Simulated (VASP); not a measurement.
# NaIr2 (P4_2/nmc) in VASP: relaxation of cell and atoms with PBE

Aim: the relaxation of cell and atoms of NaIr2 with PBE.

All numbers are computed with VASP 6.6.1; they aren't measurements. Logs are shortened: lines on timing, memory, paths and dates and some standing lists are left out, and cuts for length are marked.

## 1. The cell of the first run

It takes space group P4_2/nmc (No. 137, tetragonal). Conventional cell: a = 3.507 Å, b = 3.507 Å, c = 10.572 Å, α = 90.00°, β = 90.00°, γ = 90.00°. Within 4.0 Å of Na (site symmetry -4m2) lie 8 Ir at 3.07 to 3.27 Å and 4 Na at 3.51 Å. Ir (site symmetry 2mm) has 4 Ir at 2.49 Å and 4 Na at 3.07 to 3.27 Å within 3.3 Å.

## 2. Relaxation of cell and atoms, PBE

Contents of INCAR:

```
PREC = Accurate
ENCUT = 600
EDIFF = 1E-6
ISMEAR = 0
SIGMA = 0.1
LREAL = F
LASPH = T
NELM = 80
ALGO = Fast
ISIF = 3
LWAVE = F
LCHARG = F
GGA = PE
IBRION = 2
NSW = 90
EDIFFG = -0.04
```

Contents of KPOINTS:

```
regular mesh
0
Gamma
  6 6 2
```

Contents of POSCAR:

```
NaIr2
1.0
    3.5073162389      0.0000000000      0.0000000000
    0.0000000000      3.5073162389      0.0000000000
    0.0000000000      0.0000000000     10.5720366391
Na Ir
2 4
Direct
    0.0000000000      0.0000000000      0.0000000000
    0.5000000000      0.5000000000      0.5000000000
    0.0000000000      0.5000000000      0.2613289980
    0.0000000000      0.5000000000      0.7613289980
    0.5000000000      0.0000000000      0.2386710020
    0.5000000000      0.0000000000      0.7386710020
```

Potentials or basis: VASP PAW PBE potentials, release 64 (Na_pv, Ir).

Started as:

```console
cat potpaw_PBE.64/Na_pv/POTCAR potpaw_PBE.64/Ir/POTCAR > POTCAR
mpirun -np 1 vasp_std > vasp.out
```

OUTCAR:

```text
PREC = Accurate
   ENCUT = 600
   EDIFF = 1E-6
   ISMEAR = 0
   LREAL = F
   LASPH = T
   NELM = 80
   ISIF = 3
   GGA = PE
   IBRION = 2
   NSW = 90
   EDIFFG = -0.04

 ion  position               nearest neighbor table
   1  0.000  0.000  0.000-   4 3.07   5 3.07   4 3.07   5 3.07
   2  0.500  0.500  0.500-   3 3.07   6 3.07   6 3.07   3 3.07
   3  0.000  0.500  0.261-   5 2.49   5 2.49   5 2.49   5 2.49   2 3.07   2 3.07
   4  0.000  0.500  0.761-   6 2.49   6 2.49   6 2.49   6 2.49   1 3.07   1 3.07
   5  0.500  0.000  0.239-   3 2.49   3 2.49   3 2.49   3 2.49   1 3.07   1 3.07
   6  0.500  0.000  0.739-   4 2.49   4 2.49   4 2.49   4 2.49   2 3.07   2 3.07

  LATTYP: Found a simple tetragonal cell.
 ALAT       =     3.5073162389
 C/A-ratio  =     3.0142809827

  Lattice vectors:

 A1 = (   3.5073162389,   0.0000000000,   0.0000000000)
 A2 = (   0.0000000000,   3.5073162389,   0.0000000000)
 A3 = (   0.0000000000,   0.0000000000,  10.5720366391)

Analysis of symmetry for initial positions (statically):
=====================================================================
 Subroutine PRICEL returns:
 Original cell was already a primitive cell.

 Routine SETGRP: Setting up the symmetry group for a
 simple tetragonal supercell.

 Subroutine GETGRP returns: Found 16 space group operations
 (whereof  8 operations were pure point group operations)
 out of a pool of 16 trial point group operations.

The static configuration has the point symmetry D_2d.
 The point group associated with its full space group is D_4h.

Analysis of symmetry for dynamics (positions and initial velocities):
=====================================================================
 Subroutine PRICEL returns:
 Original cell was already a primitive cell.

 Routine SETGRP: Setting up the symmetry group for a
 simple tetragonal supercell.

 Subroutine GETGRP returns: Found 16 space group operations
 (whereof  8 operations were pure point group operations)
 out of a pool of 16 trial point group operations.

The dynamic configuration has the point symmetry D_2d.
 The point group associated with its full space group is D_4h.

 Subroutine INISYM returns: Found 16 space group operations
 (whereof  8 operations are pure point group operations),
 and found     1 'primitive' translations

----------------------------------------------------------------------------------------

                                     Primitive cell

  volume of cell :     130.0494

  direct lattice vectors                    reciprocal lattice vectors
     3.507316239  0.000000000  0.000000000     0.285118288  0.000000000  0.000000000
     0.000000000  3.507316239  0.000000000     0.000000000  0.285118288  0.000000000
     0.000000000  0.000000000 10.572036639     0.000000000  0.000000000  0.094589154

  length of vectors
     3.507316239  3.507316239 10.572036639     0.285118288  0.285118288  0.094589154

  position of ions in fractional coordinates (direct lattice)
     0.000000000  0.000000000  0.000000000
     0.500000000  0.500000000  0.500000000
     0.000000000  0.500000000  0.261328998
     0.000000000  0.500000000  0.761328998
     0.500000000  0.000000000  0.238671002
     0.500000000  0.000000000  0.738671002

  ion indices of the primitive-cell ions
   primitive index   ion index
                 1           1
                 2           2
                 3           3
                 4           4
                 5           5
                 6           6

----------------------------------------------------------------------------------------

 KPOINTS: regular mesh

Automatic generation of k-mesh.
 Grid dimensions read from file:
 generate k-points for:    6    6    2

 Generating k-lattice:

  Cartesian coordinates                     Fractional coordinates (reciprocal lattice)
     0.047519715  0.000000000  0.000000000     0.166666667  0.000000000  0.000000000
     0.000000000  0.047519715  0.000000000     0.000000000  0.166666667  0.000000000
     0.000000000  0.000000000  0.047294577     0.000000000  0.000000000  0.500000000

  Length of vectors
     0.047519715  0.047519715  0.047294577

  Shift w.r.t. Gamma in fractional coordinates (k-lattice)
     0.000000000  0.000000000  0.000000000

 Subroutine IBZKPT returns following result:
 ===========================================

 Found     20 irreducible k-points:

 Following reciprocal coordinates:
            Coordinates               Weight
  0.000000  0.000000  0.000000      1.000000
  0.166667  0.000000  0.000000      4.000000
  0.333333  0.000000  0.000000      4.000000
  0.500000  0.000000  0.000000      2.000000
  0.166667  0.166667  0.000000      4.000000
  0.333333  0.166667  0.000000      8.000000
[... 12 lines left out ...]
  0.500000  0.333333  0.500000      4.000000
  0.500000  0.500000  0.500000      1.000000
   k-points           NKPTS =     20   k-points in BZ     NKDIM =     20   number of bands    NBANDS=     30
   number of dos      NEDOS =    301   number of ions     NIONS =      6
   total plane-waves  NPLWV =  65856
   dimension x,y,z NGX =    28 NGY =   28 NGZ =   84
   dimension x,y,z NGXF=    56 NGYF=   56 NGZF=  168
   ions per type =               2   4
   NGX,Y,Z   is equivalent  to a cutoff of  13.27, 13.27, 13.21 a.u.
   NGXF,Y,Z  is equivalent  to a cutoff of  26.54, 26.54, 26.42 a.u.
 SYSTEM =  unknown system
   PREC   = accura    normal or accurate (medium, high low for compatibility)
   ISTART =      0    job   : 0-new  1-cont  2-samecut
   ICHARG =      2    charge: 1-file 2-atom 10-const
   ISPIN  =      1    spin polarized calculation?
   LNONCOLLINEAR =      F non collinear calculations
   LSORBIT =      F    spin-orbit coupling
   LASPH  =      T    aspherical Exc in radial PAW
   ENCUT  =  600.0 eV  44.10 Ry    6.64 a.u.   7.00  7.00 21.11*2*pi/ulx,y,z
   NELM   =     80;   NELMIN=  2; NELMDL= -5     # of ELM steps
   EDIFF  = 0.1E-05   stopping-criterion for ELM
   LREAL  =      F    real-space projection
   EDIFFG = -.4E-01   stopping-criterion for IOM
   NSW    =     90    number of steps for IOM
   IBRION =      2    ionic relax: 0-MD 1-quasi-New 2-CG
   NFREE  =      1    steps in history (QN), initial steepest desc. (CG)
   ISIF   =      3    stress and relaxation
   ISYM   =      2    0-nonsym 1-usesym 2-fastsym
   POTIM  = 0.5000    time-step for ionic-motion
   TEBEG  =    0.0;   TEEND  =   0.0 temperature during run
   PSTRESS=    0.0 pullay stress
   NELECT =      50.0000    total number of electrons
   NUPDOWN=      -1.0000    fix difference up-down
   EMIN   =  10.00;   EMAX   =-10.00  energy-range for DOS
   EFERMI =   0.00;   METHOD = LEGACY
   ISMEAR =     0;   SIGMA  =   0.10  broadening in eV -4-tet -1-fermi 0-gaus
   EFERMI_NEDOS =   21; number of points for ismear=-14 and -15
   IALGO  =     68    algorithm
   IMIX   =      4    mixing-type and parameters
     AMIX     =   0.40;   BMIX     =  1.00
     AMIX_MAG =   1.60;   BMIX_MAG =  1.00
  volume/ion in A,a.u.               =      21.67       146.27
  Fermi-wavevector in a.u.,A,eV,Ry     =   1.190407  2.249542 19.280379  1.417068
  Thomas-Fermi vector in A             =   2.326492
   LORBIT       =      0    0 simple, 1 ext, 2 COOP (PROOUT), +10 PAW based schemes
   GGA     = PE    functional components
   LHFCALC =     F    Hartree Fock is set to
   AEXX    =    0.0000 exact exchange contribution
   IVDW    =     0    specifies the selected vdW correction
   LEPSILON=     F    determine dielectric tensor
   LRPA    =     F    only Hartree local field effects (RPA)
 conjugate gradient relaxation of ions
 non-spin polarized calculation
 RMM-DIIS sequential band-by-band and
 Gauss-broadening in eV      SIGMA  =   0.10
  energy-cutoff  :      600.00
  volume of cell :      130.05
 maximum number of plane-waves:      4368
   NGX = 15   NGY = 15   NGZ = 43

--------------------------------------- Ionic step        1  -------------------------------------------

 number of electron      49.9999966 magnetization

 Free energy of the ion-electron system (eV)
  ---------------------------------------------------
  ext. energy  EPLUGINS =         0.00000000
  ---------------------------------------------------
  free energy    TOTEN  =       -34.07288596 eV

  energy without entropy =      -33.98830041  energy(sigma->0) =      -34.03059319

------------------------ aborting loop because EDIFF is reached ----------------------------------------

  FORCE on cell =-STRESS in cart. coord.  units (eV):
  Direction    XX          YY          ZZ          XY          YZ          ZX
  --------------------------------------------------------------------------------------
  -------------------------------------------------------------------------------------
  Total        1.0388498      1.0388498      0.0896569      0.0000000      0.0000000     -0.0000000
  in kB       12.7983749     12.7983749      1.1045507      0.0000000      0.0000000     -0.0000000
  external PRESSURE =       8.9004335 kB  Pullay stress =       0.0000000 kB
[... 101 lines left out ...]
  FREE ENERGIE OF THE ION-ELECTRON SYSTEM (eV)
  ---------------------------------------------------
  free  energy   TOTEN  =       -34.0799737567 eV

  energy  without entropy=      -34.0022811201  energy(sigma->0) =      -34.04112744

[... ionic steps 4 to 14 ...]

--------------------------------------- Ionic step       15  -------------------------------------------

 number of electron      49.9999967 magnetization

------------------------ aborting loop because EDIFF is reached ----------------------------------------

  FORCE on cell =-STRESS in cart. coord.  units (eV):
  Direction    XX          YY          ZZ          XY          YZ          ZX
  --------------------------------------------------------------------------------------
  -------------------------------------------------------------------------------------
  Total        0.0623256      0.0623256     -0.4410488      0.0000000      0.0000000     -0.0000000
  in kB        0.7621430      0.7621430     -5.3933264      0.0000000      0.0000000     -0.0000000
  external PRESSURE =      -1.2896801 kB  Pullay stress =       0.0000000 kB
[... 65 lines left out ...]
  energy  without entropy=      -34.2071035888  energy(sigma->0) =      -34.24127206

--------------------------------------- Ionic step       17  -------------------------------------------

 number of electron      49.9999969 magnetization

 Free energy of the ion-electron system (eV)
  ---------------------------------------------------
  ext. energy  EPLUGINS =         0.00000000
  ---------------------------------------------------
  free energy    TOTEN  =       -34.27608188 eV

  energy without entropy =      -34.20778067  energy(sigma->0) =      -34.24193127

 E-fermi :   3.5702     XC(G=0):  -9.9047

 val. band max:        3.5640724172   @ k =   0.5000   0.1667   0.5000
 cond. band min:       3.5743185718   @ k =   0.3333   0.0000   0.0000
 fundamental gap:      0.0102461545
 Fermi energy:         3.5702236165

 k-point     1 :       0.0000    0.0000    0.0000
  band No.  band energies     occupation
      1     -19.9613      2.00000
      2     -19.9613      2.00000
      3     -19.9611      2.00000
      4     -19.9611      2.00000
      5     -19.9210      2.00000
      6     -19.9186      2.00000
[... 682 lines left out ...]
  FREE ENERGIE OF THE ION-ELECTRON SYSTEM (eV)
  ---------------------------------------------------
  free  energy   TOTEN  =       -34.2760818818 eV

  energy  without entropy=      -34.2077806682  energy(sigma->0) =      -34.24193127

 reached required accuracy - stopping structural energy minimisation
```

Run time: 27 min. Hardware: 1 thread of Intel Xeon 8259CL, shared host; peak memory 0.31 GiB.

Results:

| Item | Value |
| --- | --- |
| Free energy | -34.2761 eV |
| Relaxed volume | 21.76 Å³/atom |
| Relaxed cell | a = 3.531 Å, b = 3.531 Å, c = 10.472 Å, α = 90.00°, β = 90.00°, γ = 90.00° |
| Space group after relaxing (to 0.1 Å) | I4/mmm (No. 139) |
| Energy gained by relaxing | 33.9 meV/atom |
| Ionic steps | 17 |
| Pressure after relaxing | 0.0 GPa |

Forces in eV/Å, atoms in the order of the input:
```
Na   0.000  0.000  0.000
Na   0.000  0.000  0.000
Ir   0.000  0.000 -0.002
Ir   0.000  0.000 -0.002
Ir   0.000  0.000  0.002
Ir   0.000  0.000  0.002
```

The path:
| step | energy change (eV) | largest force (eV/Å) | pressure (GPa) | volume (Å³) |
| --- | --- | --- | --- | --- |
| 1 | 0.0000 | 0.1874 | 0.89 | 130.05 |
| 2 | -0.0034 | 0.3063 | -1.51 | 132.33 |
| 3 | -0.0071 | 0.2774 | -0.54 | 131.38 |
| 4 | -0.0189 | 0.2581 | -0.85 | 131.69 |
| 5 | -0.0627 | 0.6561 | -1.54 | 132.62 |
| 6 | -0.1512 | 0.1637 | -3.47 | 134.50 |
| 7 | -0.1581 | 0.4032 | -2.67 | 133.75 |
| 8 | -0.1641 | 0.1870 | -2.98 | 134.05 |
| 9 | -0.1684 | 0.1064 | -2.89 | 133.94 |
| 10 | -0.1730 | 0.0670 | -2.74 | 133.72 |
| 11 | -0.1784 | 0.0570 | -2.48 | 133.46 |
| 12 | -0.1913 | 0.0310 | -1.75 | 132.68 |
| 13 | -0.2019 | 0.0208 | -0.18 | 131.12 |
| 14 | -0.2019 | 0.0233 | -0.13 | 131.07 |
| 15 | -0.2021 | 0.0192 | -0.13 | 131.02 |
| 16 | -0.2026 | 0.0133 | -0.08 | 130.88 |
| 17 | -0.2032 | 0.0022 | -0.03 | 130.59 |

Final structure:
```yaml
crystal:
  lattice:
    - [3.53129, 0.00000, 0.00000]
    - [0.00000, 3.53129, 0.00000]
    - [0.00000, 0.00000, 10.47199]
  atoms:
    - { symbol: Na, position: [0.00000, 0.00000, 0.00000] }
    - { symbol: Na, position: [0.50000, 0.50000, 0.50000] }
    - { symbol: Ir, position: [0.00000, 0.50000, 0.25001] }
    - { symbol: Ir, position: [0.00000, 0.50000, 0.75001] }
    - { symbol: Ir, position: [0.50000, 0.00000, 0.24999] }
    - { symbol: Ir, position: [0.50000, 0.00000, 0.74999] }
```

Caveat: the highest band isn't always empty, so the run may have too few bands; spin-orbit coupling is left out, which moves the levels of the heavy elements.

A second look at the settings:

There is a warning in the output of the VASP run above:

```
Your highest band is occupied at some k-points! Unless you are
performing a calculation for an insulator or semiconductor, without
unoccupied bands, you have included TOO FEW BANDS!! Please increase
the parameter NBANDS in file INCAR to ensure that the highest band
is unoccupied at all k-points. It is always recommended to include
a few unoccupied bands to accelerate the convergence of
molecular-dynamics runs (even for insulators or semiconductors),
since the presence of unoccupied bands improves wavefunction
prediction and helps to suppress 'band-crossings'.
```

With 30 bands the highest one wasn't always empty. A run without an empty band can't tell whether further states should be occupied, and if they should, its results are off.

So the calculation was run again with this line in the INCAR, all else as before:

```
NBANDS = 42
```

The warning no longer appears.

|  | first run | second run |
| --- | --- | --- |
| energy per atom, σ → 0 (eV) | -5.7070 | -5.7070 |
| relaxed volume per atom (Å³) | 21.76 | 21.76 |
| relaxed length of the first cell vector (Å) | 3.531 | 3.532 |
| relaxed length of the third cell vector (Å) | 10.472 | 10.470 |

Here the values hardly move, which could only be known by checking.

Both runs used VASP 6.6.1, the later one in a build with local bug fixes. The second took 9.1 min on one core of an Intel Xeon 6975P-C, on a shared host.
